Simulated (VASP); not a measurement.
# PbF2 (Fluorocronite): the band gap, functional by functional, part 3 of 3

How does the band gap of PbF2 (Fluorocronite) depend on the functional? The starting structure is a measured crystal structure from the Crystallography Open Database. Cell and atoms stay as given. Meshes and data sets differ where the inputs say so.

VASP 6.6.1.

Results so far: LDA 4.224 eV; PBE 4.420 eV; r2SCAN 4.935 eV; TB-mBJ 5.887 eV; LDA + spin-orbit coupling 3.959 eV; r2SCAN + spin-orbit coupling 4.647 eV; TB-mBJ + spin-orbit coupling 5.492 eV.

The database entry behind the starting cell differs from later determinations by our own check (about 0.2 % short, mineral), so it need not match the best structure at ambient conditions.

## Step 9: Bands with HSE06

Level of this step: HSE06; plane waves and PAW (Pb_d, F) (VASP).

HSE06 mixes in a quarter of exact exchange at short range, at far higher cost; in semiconductors this cures much of the gap error, while metals seldom gain. This run uses a 4×4×4 mesh. Its starting orbitals come from a semilocal run on the same mesh, not shown.

INCAR

```
SYSTEM = PbF2
PREC = Accurate
ENCUT = 467
EDIFF = 1E-06
NELM = 100
ISMEAR = 0
SIGMA = 0.03
LREAL = .FALSE.
ALGO = Normal
LHFCALC = .TRUE.
AEXX = 0.25
GGA = PE
HFSCREEN = 0.2
LASPH = .TRUE.
NBANDS = 20
PRECFOCK = Fast
LORBIT = 11
LWAVE = .FALSE.
LCHARG = .FALSE.
KPAR = 4
```

POSCAR

```
PbF2
1.0
    0.0000000000      2.9653000000      2.9653000000
    2.9653000000      0.0000000000      2.9653000000
    2.9653000000      2.9653000000      0.0000000000
Pb F
1 2
Direct
    0.0000000000      0.0000000000      0.0000000000
    0.7500000000      0.7500000000      0.7500000000
    0.2500000000      0.2500000000      0.2500000000
```

KPOINTS

```
Automatic mesh
0
Gamma
4 4 4
0 0 0
```

KPOINTS_OPT

```
Line mode
10
Line-mode
Reciprocal
  0.00000000   0.00000000   0.00000000 GAMMA
  0.50000000   0.00000000   0.50000000 X

  0.50000000   0.00000000   0.50000000 X
  0.50000000   0.25000000   0.75000000 W

  0.50000000   0.25000000   0.75000000 W
  0.37500000   0.37500000   0.75000000 K

  0.37500000   0.37500000   0.75000000 K
  0.00000000   0.00000000   0.00000000 GAMMA

  0.00000000   0.00000000   0.00000000 GAMMA
  0.50000000   0.50000000   0.50000000 L

  0.50000000   0.50000000   0.50000000 L
  0.62500000   0.25000000   0.62500000 U

  0.62500000   0.25000000   0.62500000 U
  0.50000000   0.25000000   0.75000000 W

  0.50000000   0.25000000   0.75000000 W
  0.50000000   0.50000000   0.50000000 L

  0.50000000   0.50000000   0.50000000 L
  0.37500000   0.37500000   0.75000000 K

  0.62500000   0.25000000   0.62500000 U
  0.50000000   0.00000000   0.50000000 X
```

The projector-augmented-wave data sets are Pb_d and F (PBE family, release 64).

Command:

```console
> mpirun -np 4 vasp_std
```

Numbers of over 12 decimals in the logs are rounded to 6 here.

The log of the run:

```text
[banner, memory and clock lines left out]
running    4 mpi-ranks, on    1 nodes
[...]
LDA part: xc-table for (Slater+PW92), standard interpolation
 found WAVECAR, reading the header
 POSCAR, INCAR and KPOINTS ok, starting setup
[...]
reading WAVECAR
 the WAVECAR file was read successfully
 initial charge from wavefunction
 entering main loop
       N       E                     dE             d eps       ncg     rms          rms(c)
DAV:   1    -0.179656254908E+02   -0.17966E+02   -0.24695E+00   364   0.164E+01    0.198E+00
DAV:   2    -0.178852477784E+02    0.80378E-01   -0.25202E-01   324   0.448E+00    0.717E-01
DAV:   3    -0.178810867325E+02    0.41610E-02   -0.89639E-02   380   0.258E+00    0.467E-01
DAV:   4    -0.178804419350E+02    0.64480E-03   -0.26158E-03   364   0.796E-01    0.266E-01
DAV:   5    -0.178797927187E+02    0.64922E-03   -0.18935E-03   412   0.503E-01    0.113E-01
DAV:   6    -0.178797084279E+02    0.84291E-04   -0.11482E-04   336   0.128E-01    0.639E-02
[...]
|     If you are not a developer, you should not encounter this problem.      |
|     Please submit a bug report.                                             |
|                                                                             |

|                     _     ____    _    _    _____     _                     |
|                    | |   |  _ \  | |  | |  / ____|   | |                    |
|                    | |   | |_) | | |  | | | |  __    | |                    |
|                    |_|   |  _ <  | |  | | | | |_ |   |_|                    |
|                     _    | |_) | | |__| | | |__| |    _                     |
|                    (_)   |____/   \____/   \_____|   (_)                    |
|                                                                             |
|                                                                             |
|     internal error in CHECK_GEN_LAYOUT: G-vectors changed at ik:16 old:     |
|     1188 new: 1187                                                          |
|                                                                             |
|     If you are not a developer, you should not encounter this problem.      |
|     Please submit a bug report.                                             |
|                                                                             |

1
1
1
1
```

It took 1.9 min on 4 MPI ranks of AMD EPYC 7R43, shared host.

VASP stopped with this message: “internal error in CHECK_GEN_LAYOUT: G-vectors changed at ik:16 old: 1188 new: 1187”.

## Step 10: Bands with PBE0

PBE0 keeps a quarter of exact exchange at all ranges; it tends to overshoot small gaps. This run uses a 4×4×4 mesh. It starts from the orbitals of an earlier run, not shown.

Changes to INCAR since step 9:

```diff
@@ -12,3 +12,2 @@
 GGA = PE
-HFSCREEN = 0.2
 LASPH = .TRUE.
@@ -16,2 +15,3 @@
 PRECFOCK = Fast
+HFRCUT = -1
 LORBIT = 11
```

POSCAR is that of step 9.

KPOINTS is that of step 9.

KPOINTS_OPT is that of step 9.

Command:

```console
> mpirun -np 4 vasp_std
```

The log of the run:

```text
[banner, memory and clock lines left out]
running    4 mpi-ranks, on    1 nodes
[...]
LDA part: xc-table for (Slater+PW92), standard interpolation
 found WAVECAR, reading the header
 POSCAR, INCAR and KPOINTS ok, starting setup
[...]
HFRCUT set to (new)   9.270627
 reading WAVECAR
 the WAVECAR file was read successfully
 initial charge from wavefunction
 entering main loop
       N       E                     dE             d eps       ncg     rms          rms(c)
DAV:   1    -0.191032442009E+02   -0.19103E+02   -0.23532E+00   372   0.161E+01    0.190E+00
DAV:   2    -0.190395266760E+02    0.63718E-01   -0.21264E-01   332   0.416E+00    0.761E-01
DAV:   3    -0.190320455738E+02    0.74811E-02   -0.96600E-02   376   0.266E+00    0.447E-01
DAV:   4    -0.190324664035E+02   -0.42083E-03   -0.32796E-03   372   0.749E-01    0.284E-01
DAV:   5    -0.190316394986E+02    0.82690E-03   -0.19290E-03   412   0.526E-01    0.118E-01
DAV:   6    -0.190315861595E+02    0.53339E-04   -0.24507E-04   336   0.169E-01    0.625E-02
DAV:   7    -0.190315445038E+02    0.41656E-04   -0.27841E-05   344   0.547E-02    0.385E-02
DAV:   8    -0.190315386357E+02    0.58682E-05   -0.18501E-05   336   0.338E-02    0.250E-02
DAV:   9    -0.190315395645E+02   -0.92884E-06   -0.30668E-06   336   0.174E-02
   1 F= -.19031540E+02 E0= -.19031540E+02  d E =-.123762E-29
 Start KPOINTS_OPT (optional k-point list driver)
k-point batch [1-8\100]
       N       E                     dE             ncg
DAV:   1     0.573785336785E+03   -0.24658E+04      320
DAV:   2    -0.193329565755E+04   -0.25071E+04      344
DAV:   3    -0.220121606190E+04   -0.26792E+03      380
DAV:   4    -0.221129860242E+04   -0.10083E+02      356
DAV:   5    -0.221157185712E+04   -0.27325E+00      400
DAV:   6    -0.221158496978E+04   -0.13113E-01      412
DAV:   7    -0.221158565370E+04   -0.68392E-03      460
DAV:   8    -0.221158566593E+04   -0.12225E-04      296
DAV:   9    -0.221158566612E+04   -0.19614E-06      248
k-point batch [9-16\100]
 [... a notice as in an earlier step ...]

 [... a notice as in an earlier step ...]

 [... a notice as in an earlier step ...]

 [... a notice as in an earlier step ...]

1
1
1
1
```

The job ended after 1.7 min (4 MPI ranks).

VASP stopped with this message: “internal error in CHECK_GEN_LAYOUT: G-vectors changed at ik:16 old: 1188 new: 1187”.

## Step 11: The runs compared

```tsv
level	ended	gap (eV)	least direct gap (eV)	mesh	core minutes
LDA	converged	4.224	4.382	6×6×6	1.29
PBE	converged	4.42	4.566	6×6×6	1.4
r2SCAN	converged	4.935	5.078	6×6×6	5.2
TB-mBJ	converged	5.887	5.96	6×6×6	2.87
LDA + spin-orbit coupling	converged	3.959	4.114	6×6×6	4.0
r2SCAN + spin-orbit coupling	converged	4.647	4.788	6×6×6	23.8
TB-mBJ + spin-orbit coupling	converged	5.492	5.565	6×6×6	13.1
HSE06	stopped by VASP	-	-	4×4×4	7.6
PBE0	stopped by VASP	-	-	4×4×4	6.67
```

Core minutes are wall time times ranks of the run shown, on a shared host.

## Step 12: Summary of results

- gap, LDA: 4.224 eV
- gap, PBE: 4.420 eV
- gap, r2SCAN: 4.935 eV
- gap, TB-mBJ: 5.887 eV
- gap, LDA + spin-orbit coupling: 3.959 eV
- gap, r2SCAN + spin-orbit coupling: 4.647 eV
- gap, TB-mBJ + spin-orbit coupling: 5.492 eV

Without spin-orbit coupling the gap of PbF2 (Fluorocronite) runs from 4.224 eV (LDA) to 5.887 eV (TB-mBJ). Spin-orbit coupling changes the LDA gap by -0.266 eV. Spin-orbit coupling changes the r2SCAN gap by -0.288 eV. Spin-orbit coupling changes the TB-mBJ gap by -0.395 eV. These are gaps between Kohn-Sham or generalised Kohn-Sham levels of a static lattice, without excitons or temperature. No result to use came from HSE06 and PBE0. Further runs on this material are not shown.

## Rerun on a finer frequency grid

The input and log of the run discussed here aren't shown above.

The log of the run of G0W0 on LDA for PbF2 with 240 bands and a gap of 7.095 eV flags a fault:

```text
 -----------------------------------------------------------------------------
|                                                                             |
|           W    W    AA    RRRRR   N    N  II  N    N   GGGG   !!!           |
|           W    W   A  A   R    R  NN   N  II  NN   N  G    G  !!!           |
|           W    W  A    A  R    R  N N  N  II  N N  N  G       !!!           |
|           W WW W  AAAAAA  RRRRR   N  N N  II  N  N N  G  GGG   !            |
|           WW  WW  A    A  R   R   N   NN  II  N   NN  G    G                |
|           W    W  A    A  R    R  N    N  II  N    N   GGGG   !!!           |
|                                                                             |
|     Automatic setting of frequency mesh for GW failed. Frequency mesh       |
|     properly not suitable for determining QP energies. Consider             |
|     increasing number of kpoints.                                           |
|                                                                             |
 -----------------------------------------------------------------------------
```

With NOMEGA = 40 and the range left to VASP, the grid reaches 315 eV, and near 10 eV its points lie 2.25 eV apart. Its first step, 2.37 eV, is too large beside a starting gap of 4.23 eV. The warning suggests more k points, but the grid itself can be refined on the same mesh. A coarse grid also brings a wide broadening, because the default CSHIFT goes as OMEGAMAX/NOMEGA, and that shifts the quasiparticle levels.

The cure is more frequencies, with the end of the grid's dense part (OMEGAMAX) set by hand. CSHIFT is fixed as well, or the broadening would change with every grid. After a fresh ground state and empty bands, the GW step runs with these changes:

```diff
-NOMEGA = 40
+NOMEGA = 384
+MAXMEM = 1400
+OMEGAMAX = 30
+CSHIFT = 0.2
```

MAXMEM only caps each rank's memory. Started by `mpirun -np 8 vasp_std`, it gives these band edges in OUTCAR:

```text
 k-point   3 :       0.5000    0.0000    0.0000
  band No.  KS-energies  QP-energies   sigma(KS)   V_xc(KS)     V^pw_x(r,r')   Z            occupation Imag(sigma)
    ...
     15      -0.2656      -1.5343     -22.3892     -20.7135     -26.1881       0.7572       2.0000       0.0386
    ...
 k-point   7 :       0.5000    0.5000    0.0000
  band No.  KS-energies  QP-energies   sigma(KS)   V_xc(KS)     V^pw_x(r,r')   Z            occupation Imag(sigma)
    ...
     16       3.9839       4.6529      -9.7563     -10.5573      -6.4616       0.8351       0.0000      -0.0325
```

The series that tests it:

| run | NOMEGA | OMEGAMAX (eV) | CSHIFT (eV) | spacing near 10 eV (eV) | grid warning | gap (eV) | wall time |
| --- | --- | --- | --- | --- | --- | --- | --- |
| first run | 40 | default | default | 2.25 | yes | 7.095 | 2.9 min |
| the same again | 40 | default | default | 2.25 | yes | 7.095 | 72 s |
| test | 192 | 30 | 0.4 | 0.30 | no | 6.200 | 97 s |
| test | 192 | 30 | 0.2 | 0.30 | no | 6.193 | 2 min |
| rerun | 384 | 30 | 0.2 | 0.15 | no | 6.187 | 2.3 min |

Doubling the grid from 192 to 384 points moves the gap by 6 meV, and the warning is gone. Halving the broadening from 0.4 to 0.2 eV moves it by 7 meV. So the frequency integration is now good to about 0.02 eV. The first run was on 4 MPI ranks of AMD EPYC 7R43 (Zen 3), shared host. The new runs used another build of VASP 6.6.1, on 8 MPI ranks of AMD EPYC (Zen 4) in a virtual machine, shared host.

The quasiparticle gap on this mesh is 6.19 eV, not 7.09 eV: the first grid put it 0.91 eV (15 %) too high. Anything else that rests on VASP's first quasiparticle levels still carries the first grid's error. The reruns keep the bands, response cutoff and k mesh of the first, so they say nothing about convergence in those.

[Lines on the potential files, build, host, timing and source positions are cut from VASP's logs without a mark.]

[Logs are printed without paths, hosts, clocks, repeated set-up lines and the standing remarks that a program may print on its own settings, such as how far it seeks lower states.]

[Hosts, paths, dates, database ids (printed as entryN), source tags and the programs' standing remarks are cut or masked in the printed files.]
